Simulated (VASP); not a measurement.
# Zr (P2_13) in VASP: further runs

Zr is run at these levels: PBE; tasks: single point, relaxation of cell and atoms.

Everything below comes from runs of VASP 6.6.1. Logs are shortened: lines on timing, memory, paths and dates and some standing lists are left out, and cuts for length are marked.

### Step 1. The cell of the first run

The structure is cubic, space group P2_13 (No. 198). Conventional cell: a = 4.780 Å, b = 4.780 Å, c = 4.780 Å, α = 90.00°, β = 90.00°, γ = 90.00°. Within 4.2 Å of Zr (site symmetry 3) lie 12 Zr at 3.20 to 3.60 Å.

### Step 2. Single point, PBE

Contents of INCAR:

```
SYSTEM = Zr
PREC = Accurate ; ENCUT = 520
EDIFF = 1E-6 ; ISMEAR = 0
SIGMA = 0.1 ; LREAL = .FALSE.
LASPH = .TRUE. ; NELM = 60
ALGO = Fast ; ISIF = 2
LWAVE = .FALSE. ; LCHARG = .FALSE.
GGA = PE ; NBANDS = 32
```

Contents of KPOINTS:

```
Automatic mesh
0
G
  4 4 4
  0 0 0
```

Contents of POSCAR:

```
Zr
1.0
    4.7800174706      0.0000000000      0.0000000000
    0.0000000000      4.7800174706      0.0000000000
    0.0000000000      0.0000000000      4.7800174706
Zr
4
Direct
    0.0300000000      0.0300000000      0.0300000000
    0.4700000000      0.9700000000      0.5300000000
    0.5300000000      0.4700000000      0.9700000000
    0.9700000000      0.5300000000      0.4700000000
```

Potentials or basis: VASP PAW PBE potentials, release 64 (Zr_sv).

Command:

```bash
$ cat potpaw_PBE.64/Zr_sv/POTCAR > POTCAR
$ mpirun -np 1 vasp_std > vasp.out
```

OUTCAR:

```text
SYSTEM = Zr
   PREC = Accurate
   ENCUT = 520
   EDIFF = 1E-6
   ISMEAR = 0
   LREAL = .FALSE.
   LASPH = .TRUE.
   NELM = 60
   ISIF = 2
   GGA = PE

 ion  position               nearest neighbor table
   1  0.030  0.030  0.030-   2 3.20   3 3.20   4 3.20   2 3.20   4 3.20   3 3.20   4 3.60   4 3.60
                             2 3.60   3 3.60   2 3.60   3 3.60
   2  0.470  0.970  0.530-   1 3.20   3 3.20   4 3.20   1 3.20   3 3.20   4 3.20   1 3.60   3 3.60
                             1 3.60   3 3.60   4 3.60   4 3.60
   3  0.530  0.470  0.970-   1 3.20   2 3.20   4 3.20   4 3.20   2 3.20   1 3.20   2 3.60   1 3.60
                             1 3.60   2 3.60   4 3.60   4 3.60
   4  0.970  0.530  0.470-   1 3.20   2 3.20   3 3.20   3 3.20   1 3.20   2 3.20   3 3.60   1 3.60
                             3 3.60   2 3.60   1 3.60   2 3.60

  LATTYP: Found a simple cubic cell.
 ALAT       =     4.7800174706

  Lattice vectors:

 A1 = (   4.7800174706,   0.0000000000,   0.0000000000)
 A2 = (   0.0000000000,   4.7800174706,   0.0000000000)
 A3 = (   0.0000000000,   0.0000000000,   4.7800174706)

Analysis of symmetry for initial positions (statically):
=====================================================================
 Subroutine PRICEL returns:
 Original cell was already a primitive cell.

 Routine SETGRP: Setting up the symmetry group for a
 simple cubic supercell.

 Subroutine GETGRP returns: Found 12 space group operations
 (whereof  3 operations were pure point group operations)
 out of a pool of 48 trial point group operations.

The static configuration has the point symmetry C_3 .
 The point group associated with its full space group is T   .

Analysis of symmetry for dynamics (positions and initial velocities):
=====================================================================
 Subroutine PRICEL returns:
 Original cell was already a primitive cell.

 Routine SETGRP: Setting up the symmetry group for a
 simple cubic supercell.

 Subroutine GETGRP returns: Found 12 space group operations
 (whereof  3 operations were pure point group operations)
 out of a pool of 48 trial point group operations.

The dynamic configuration has the point symmetry C_3 .
 The point group associated with its full space group is T   .

 Subroutine INISYM returns: Found 12 space group operations
 (whereof  3 operations are pure point group operations),
 and found     1 'primitive' translations

----------------------------------------------------------------------------------------

                                     Primitive cell

  volume of cell :     109.2165

  direct lattice vectors                    reciprocal lattice vectors
     4.780017471  0.000000000  0.000000000     0.209204256  0.000000000  0.000000000
     0.000000000  4.780017471  0.000000000     0.000000000  0.209204256  0.000000000
     0.000000000  0.000000000  4.780017471     0.000000000  0.000000000  0.209204256

  length of vectors
     4.780017471  4.780017471  4.780017471     0.209204256  0.209204256  0.209204256

  position of ions in fractional coordinates (direct lattice)
     0.030000000  0.030000000  0.030000000
     0.470000000  0.970000000  0.530000000
     0.530000000  0.470000000  0.970000000
     0.970000000  0.530000000  0.470000000

  ion indices of the primitive-cell ions
   primitive index   ion index
                 1           1
                 2           2
                 3           3
                 4           4

----------------------------------------------------------------------------------------

 KPOINTS: Automatic mesh

Automatic generation of k-mesh.
 Grid dimensions read from file:
 generate k-points for:    4    4    4

 Generating k-lattice:

  Cartesian coordinates                     Fractional coordinates (reciprocal lattice)
     0.052301064  0.000000000  0.000000000     0.250000000  0.000000000  0.000000000
     0.000000000  0.052301064  0.000000000     0.000000000  0.250000000  0.000000000
     0.000000000  0.000000000  0.052301064     0.000000000  0.000000000  0.250000000

  Length of vectors
     0.052301064  0.052301064  0.052301064

  Shift w.r.t. Gamma in fractional coordinates (k-lattice)
     0.000000000  0.000000000  0.000000000

 Subroutine IBZKPT returns following result:
 ===========================================

 Found     11 irreducible k-points:

 Following reciprocal coordinates:
            Coordinates               Weight
  0.000000  0.000000  0.000000      1.000000
  0.250000  0.000000  0.000000      6.000000
  0.500000  0.000000  0.000000      3.000000
  0.250000  0.250000  0.000000     12.000000
  0.500000  0.250000  0.000000      6.000000
 -0.250000  0.500000  0.000000      6.000000
  0.500000  0.500000  0.000000      3.000000
  0.250000  0.250000  0.250000      8.000000
  0.500000  0.250000  0.250000     12.000000
  0.500000  0.500000  0.250000      6.000000
  0.500000  0.500000  0.500000      1.000000
   k-points           NKPTS =     11   k-points in BZ     NKDIM =     11   number of bands    NBANDS=     32
   number of dos      NEDOS =    301   number of ions     NIONS =      4
   total plane-waves  NPLWV =  46656
   dimension x,y,z NGX =    36 NGY =   36 NGZ =   36
   dimension x,y,z NGXF=    72 NGYF=   72 NGZF=   72
   ions per type =               4
   NGX,Y,Z   is equivalent  to a cutoff of  12.52, 12.52, 12.52 a.u.
   NGXF,Y,Z  is equivalent  to a cutoff of  25.04, 25.04, 25.04 a.u.
 SYSTEM =  Zr
   PREC   = accura    normal or accurate (medium, high low for compatibility)
   ISTART =      0    job   : 0-new  1-cont  2-samecut
   ICHARG =      2    charge: 1-file 2-atom 10-const
   ISPIN  =      1    spin polarized calculation?
   LNONCOLLINEAR =      F non collinear calculations
   LSORBIT =      F    spin-orbit coupling
   LASPH  =      T    aspherical Exc in radial PAW
   ENCUT  =  520.0 eV  38.22 Ry    6.18 a.u.   8.89  8.89  8.89*2*pi/ulx,y,z
   NELM   =     60;   NELMIN=  2; NELMDL= -5     # of ELM steps
   EDIFF  = 0.1E-05   stopping-criterion for ELM
   LREAL  =      F    real-space projection
   EDIFFG = 0.1E-04   stopping-criterion for IOM
   NSW    =      0    number of steps for IOM
   IBRION =     -1    ionic relax: 0-MD 1-quasi-New 2-CG
   NFREE  =      0    steps in history (QN), initial steepest desc. (CG)
   ISIF   =      2    stress and relaxation
   ISYM   =      2    0-nonsym 1-usesym 2-fastsym
   POTIM  = 0.5000    time-step for ionic-motion
   TEBEG  =    0.0;   TEEND  =   0.0 temperature during run
   PSTRESS=    0.0 pullay stress
   NELECT =      48.0000    total number of electrons
   NUPDOWN=      -1.0000    fix difference up-down
   EMIN   =  10.00;   EMAX   =-10.00  energy-range for DOS
   EFERMI =   0.00;   METHOD = LEGACY
   ISMEAR =     0;   SIGMA  =   0.10  broadening in eV -4-tet -1-fermi 0-gaus
   EFERMI_NEDOS =   21; number of points for ismear=-14 and -15
   IALGO  =     68    algorithm
   IMIX   =      4    mixing-type and parameters
     AMIX     =   0.40;   BMIX     =  1.00
     AMIX_MAG =   1.60;   BMIX_MAG =  1.00
  volume/ion in A,a.u.               =      27.30       184.26
  Fermi-wavevector in a.u.,A,eV,Ry     =   1.244684  2.352112 21.078665  1.549238
  Thomas-Fermi vector in A             =   2.378940
   LORBIT       =      0    0 simple, 1 ext, 2 COOP (PROOUT), +10 PAW based schemes
   GGA     = PE    functional components
   LHFCALC =     F    Hartree Fock is set to
   AEXX    =    0.0000 exact exchange contribution
   IVDW    =     0    specifies the selected vdW correction
   LEPSILON=     F    determine dielectric tensor
   LRPA    =     F    only Hartree local field effects (RPA)
 non-spin polarized calculation
 RMM-DIIS sequential band-by-band and
 Gauss-broadening in eV      SIGMA  =   0.10
  energy-cutoff  :      520.00
  volume of cell :      109.22
 maximum number of plane-waves:      3016
   NGX = 17   NGY = 17   NGZ = 17

 number of electron      47.9999999 magnetization

 Free energy of the ion-electron system (eV)
  ---------------------------------------------------
  ext. energy  EPLUGINS =         0.00000000
  ---------------------------------------------------
  free energy    TOTEN  =       -32.85896767 eV

  energy without entropy =      -32.80796437  energy(sigma->0) =      -32.83346602

 E-fermi :   7.0656     XC(G=0): -10.3550

 val. band max:        7.0393789624   @ k =   0.5000   0.5000   0.2500
 cond. band min:       7.0823908336   @ k =   0.2500   0.2500   0.0000
 fundamental gap:      0.0430118712
 Fermi energy:         7.0656369857

 k-point     1 :       0.0000    0.0000    0.0000
  band No.  band energies     occupation
      1     -41.8251      2.00000
      2     -41.7113      2.00000
      3     -41.7113      2.00000
      4     -41.7113      2.00000
      5     -20.0634      2.00000
      6     -20.0634      2.00000
[... 24 lines left out ...]
     31       9.9521      0.00000
     32      10.7534      0.00000

 k-point     2 :       0.2500    0.0000    0.0000
  band No.  band energies     occupation
      1     -41.8102      2.00000
      2     -41.7351      2.00000
      3     -41.7096      2.00000
      4     -41.7042      2.00000
      5     -20.0350      2.00000
      6     -20.0272      2.00000
[... 24 lines left out ...]
     31       9.9466      0.00000
     32      10.5965      0.00000

 k-point     3 :       0.5000    0.0000    0.0000
  band No.  band energies     occupation
      1     -41.7737      2.00000
      2     -41.7737      2.00000
      3     -41.7058      2.00000
      4     -41.7058      2.00000
      5     -19.9600      2.00000
      6     -19.9600      2.00000
[... 24 lines left out ...]
     31       9.3741      0.00000
     32       9.3767      0.00000

 k-point     4 :       0.2500    0.2500    0.0000
  band No.  band energies     occupation
      1     -41.7974      2.00000
      2     -41.7400      2.00000
      3     -41.7160      2.00000
      4     -41.7056      2.00000
      5     -20.0095      2.00000
      6     -19.9837      2.00000
[... 199 lines left out ...]
     31       9.1094      0.00000
     32       9.1095      0.00000

 k-point    10 :       0.5000    0.5000    0.2500
  band No.  band energies     occupation
      1     -41.7525      2.00000
      2     -41.7525      2.00000
      3     -41.7267      2.00000
      4     -41.7267      2.00000
      5     -20.0657      2.00000
      6     -20.0657      2.00000
[... 24 lines left out ...]
     31       8.6188      0.00000
     32       8.6188      0.00000

 k-point    11 :       0.5000    0.5000    0.5000
  band No.  band energies     occupation
      1     -41.7395      2.00000
      2     -41.7395      2.00000
      3     -41.7395      2.00000
      4     -41.7395      2.00000
      5     -20.1019      2.00000
      6     -20.1019      2.00000
[... 24 lines left out ...]
     31       8.3458      0.00000
     32       8.3458      0.00000

------------------------ aborting loop because EDIFF is reached ----------------------------------------

  FORCE on cell =-STRESS in cart. coord.  units (eV):
  Direction    XX          YY          ZZ          XY          YZ          ZX
  --------------------------------------------------------------------------------------
  -------------------------------------------------------------------------------------
  Total       -6.5438407     -6.5438407     -6.5438407      0.0000000     -0.0000000      0.0000000
  in kB      -95.9963789    -95.9963789    -95.9963789      0.0000000     -0.0000000      0.0000000
  external PRESSURE =     -95.9963789 kB  Pullay stress =       0.0000000 kB

 VOLUME and BASIS-vectors are now :
 -----------------------------------------------------------------------------
  energy-cutoff  :      520.00
  volume of cell :      109.22
      direct lattice vectors                 reciprocal lattice vectors
     4.780017471  0.000000000  0.000000000     0.209204256  0.000000000  0.000000000
     0.000000000  4.780017471  0.000000000     0.000000000  0.209204256  0.000000000
     0.000000000  0.000000000  4.780017471     0.000000000  0.000000000  0.209204256

 POSITION                                       TOTAL-FORCE (eV/Angst)
 -----------------------------------------------------------------------------------
      0.14340      0.14340      0.14340        -0.618697     -0.618697     -0.618697
      2.24661      4.63662      2.53341         0.618697      0.618697     -0.618697
      2.53341      2.24661      4.63662        -0.618697      0.618697      0.618697
      4.63662      2.53341      2.24661         0.618697     -0.618697      0.618697
 -----------------------------------------------------------------------------------
    total drift:                               -0.000000     -0.000000      0.000000

  FREE ENERGIE OF THE ION-ELECTRON SYSTEM (eV)
  ---------------------------------------------------
  free  energy   TOTEN  =       -32.8589676730 eV

  energy  without entropy=      -32.8079643734  energy(sigma->0) =      -32.83346602
```

Wall time 50 s (1 thread of Intel Xeon Platinum 8488C (Sapphire Rapids), shared host); peak memory 0.2 GiB.

Results:

| Property | Result |
| --- | --- |
| Free energy | -32.8590 eV |
| Pressure | -9.6 GPa |
| Largest force | 1.072 eV/Å |
| Band gap on the k mesh | zero (bands 24 and 25 overlap by 1.05 eV) |

Forces on the atoms (eV/Å):
```
Zr  -0.619 -0.619 -0.619
Zr   0.619  0.619 -0.619
Zr  -0.619  0.619  0.619
Zr   0.619 -0.619  0.619
```

Caveat: the cell stands under tension; forces of over 1 eV/Å act on the atoms, so gaps and moduli don't describe the material at rest.

### Step 3. Relaxation of cell and atoms, PBE

Contents of INCAR:

```
SYSTEM = Zr
PREC = Accurate
ENCUT = 600
EDIFF = 1E-6
ISMEAR = 0
SIGMA = 0.1
LREAL = .False.
LASPH = .True.
NELM = 60
ALGO = Normal
ISIF = 3
LWAVE = .False.
LCHARG = .False.
GGA = PE
IBRION = 2
NSW = 90
EDIFFG = -0.04
```

Contents of KPOINTS:

```
Automatic mesh
0
Gamma
  4 4 4
  0 0 0
```

POSCAR is that of step 2.

Potentials or basis: VASP PAW PBE potentials, release 64 (Zr_sv).

Command:

```bash
$ cat potpaw_PBE.64/Zr_sv/POTCAR > POTCAR
$ mpirun -np 1 vasp_std > vasp.out
```

Wall time 4.5 min (1 thread of Intel Xeon Platinum 8488C (Sapphire Rapids), shared host); peak memory 0.25 GiB.

Results (log left out):

| Quantity | Value |
| --- | --- |
| Free energy | -34.0451 eV |
| Relaxed volume | 23.19 Å³/atom |
| Relaxed cell | a = 4.527 Å, b = 4.527 Å, c = 4.527 Å, α = 90.00°, β = 90.00°, γ = 90.00° |
| Space group after relaxing (to 0.1 Å) | Fm-3m (No. 225) |
| Energy gained by relaxing | 296.7 meV/atom |
| Ionic steps | 8 |
| Pressure after relaxing | 0.0 GPa |
| Largest force after relaxing | 0.010 eV/Å |

Forces on the atoms (eV/Å):
```
Zr  -0.006 -0.006 -0.006
Zr   0.006  0.006 -0.006
Zr  -0.006  0.006  0.006
Zr   0.006 -0.006  0.006
```

Step by step:
```csv
step,energy change (eV),largest force (eV/Å),pressure (GPa),volume (Å³)
1,0.0000,1.0736,-9.59,109.22
2,-0.5023,1.2501,9.99,85.36
3,-0.6617,1.2744,1.69,92.27
4,-0.9450,0.8876,1.89,91.69
5,-1.1591,0.2291,2.09,90.80
6,-1.1707,0.0224,2.35,90.53
7,-1.1483,0.0065,-3.32,96.33
8,-1.1867,0.0102,-0.03,92.76
```

Final structure:
```
Zr
1.0
     4.52677    0.00000    0.00000
     0.00000    4.52677    0.00000
     0.00000    0.00000    4.52677
Zr
4
Direct
  0.00021 0.00021 0.00021
  0.49979 0.99979 0.50021
  0.50021 0.49979 0.99979
  0.99979 0.50021 0.49979
```

Levels at points of the mesh, in eV from the Fermi level:
```csv
k point,band 22,band 23,band 24,band 25,band 26,band 27
"(0.00, 0.00, 0.00)",-2.22,-2.22,0.95,0.95,0.95,2.98
"(0.50, 0.00, 0.00)",-0.95,-0.42,-0.42,-0.42,-0.42,1.21
"(0.50, 0.50, 0.00)",-0.44,-0.44,-0.44,-0.23,-0.23,-0.22
"(0.50, 0.50, 0.50)",0.77,0.77,0.77,0.77,0.77,0.77
```

Caveat: the volume moved by over 15 % at a fixed basis, so the end points are rough; the highest band isn't always empty, so the run may have too few bands.

The gap in the log of VASP goes by the Fermi energy; the results here count the filled bands.

Refining the calculation:

The output of one of the VASP runs behind these results (Zr, PBE, 4×4×4 mesh) holds a warning:

```
Your highest band is occupied at some k-points! Unless you are
performing a calculation for an insulator or semiconductor, without
unoccupied bands, you have included TOO FEW BANDS!! Please increase
the parameter NBANDS in file INCAR to ensure that the highest band
is unoccupied at all k-points. It is always recommended to include
a few unoccupied bands to accelerate the convergence of
molecular-dynamics runs (even for insulators or semiconductors),
since the presence of unoccupied bands improves wavefunction
prediction and helps to suppress 'band-crossings'.
```

With 28 bands the highest one wasn't always empty. A run without an empty band can't tell whether further states should be occupied, and if they should, its results are off.

The run was repeated with this line in the INCAR, and nothing else changed:

```
NBANDS = 40
```

The warning no longer appears.

|  | first run | second run |
| --- | --- | --- |
| energy per atom, σ → 0 (eV) | -8.5074 | -8.5074 |
| relaxed volume per atom (Å³) | 23.19 | 23.19 |
| relaxed length of the first cell vector (Å) | 4.527 | 4.527 |

Here the values hardly move, which could only be known by checking.

Both runs used VASP 6.6.1, the later one in a build with local bug fixes. The second took 275 s on one core of an Intel Xeon Platinum 8259CL, on a shared host.
